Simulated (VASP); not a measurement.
Set up this calculation in VASP 6.6.1, as the native input.

```yaml
Task: relaxation of cell and atoms
Functional: LDA
Potentials_or_basis: VASP PAW LDA potentials, release 64 (Ir, Pt)
Cutoff: 600 eV
k_mesh: 5 × 5 × 5
Occupations: fermi-dirac, width 0.1 eV
Spin: no spin polarisation
Dipole_correction: no
Further_INCAR_settings: ALGO = Fast; EDIFF = 1e-06; IBRION = 2; EDIFFG = -0.03; NSW = 50; ISIF = 3
```

The structure of IrPt3 lies in POSCAR:

```
IrPt3
1.0
    4.7687571859      0.0000000000      0.0000000000
    0.0000000000      4.7687571859      0.0000000000
    0.0000000000      0.0000000000      4.7687571859
Ir Pt
1 3
Direct
    0.0000000000      0.0000000000      0.0000000000
    0.5000000000      0.0000000000      0.0000000000
    0.0000000000      0.0000000000      0.5000000000
    0.0000000000      0.5000000000      0.0000000000
```

The cell was built by a generator and needn't be a form met in nature.

One way to write it, as run:

INCAR

```
PREC = Accurate
ENCUT = 600
EDIFF = 1E-6
ISMEAR = -1
SIGMA = 0.1
LREAL = F
LASPH = T
NELM = 100
ALGO = Fast
ISIF = 3
LWAVE = F
LCHARG = F
GGA = CA
IBRION = 2
NSW = 50
EDIFFG = -0.03
```

KPOINTS

```
Automatic mesh
0
Gamma
  5 5 5
```

Potentials or basis: VASP PAW LDA potentials, release 64 (Ir, Pt).

Command:

```bash
$ cat potpaw_LDA.64/Ir/POTCAR potpaw_LDA.64/Pt/POTCAR > POTCAR
$ mpirun -np 1 vasp_std > vasp.out
```

It gave:

```yaml
Relaxed_volume: 27.19 Å³/atom
Relaxed_cell: a = 4.774 Å, b = 4.774 Å, c = 4.774 Å, α = 90.00°, β = 90.00°, γ = 90.00°
Space_group_after_relaxing_to_0.05_Å: Pm-3m (No. 221)
Energy_gained_by_relaxing: 0.1 meV/atom
Ionic_steps: 3
Pressure_after_relaxing: 0.0 GPa
Band_gap_on_the_k_mesh: none (metal or under the smearing width)
```

It took 36 s on 1 thread of Intel(R) Xeon(R) 6975P-C (Granite Rapids), with other jobs on the host, peak memory 0.21 GiB.

Refining the calculation:

There is a warning in the output of the VASP run above:

```
Your highest band is occupied at some k-points! Unless you are
performing a calculation for an insulator or semiconductor, without
unoccupied bands, you have included TOO FEW BANDS!! Please increase
the parameter NBANDS in file INCAR to ensure that the highest band
is unoccupied at all k-points. It is always recommended to include
a few unoccupied bands to accelerate the convergence of
molecular-dynamics runs (even for insulators or semiconductors),
since the presence of unoccupied bands improves wavefunction
prediction and helps to suppress 'band-crossings'.
```

With 23 bands the highest one wasn't always empty. A run without an empty band can't tell whether further states should be occupied, and if they should, its results are off.

The run was repeated with this line in the INCAR, all else as before:

```
NBANDS = 33
```

The warning no longer appears.

|  | first run | second run |
| --- | --- | --- |
| relaxed volume per atom (Å³) | 27.19 | 27.20 |
| relaxed length of the first cell vector (Å) | 4.774 | 4.774 |

Here the values hardly move, which could only be known by checking.

Both runs used VASP 6.6.1, the later one in a build with local bug fixes. The second took 52 s on one core of an Intel Xeon 6975P-C, on a shared host.
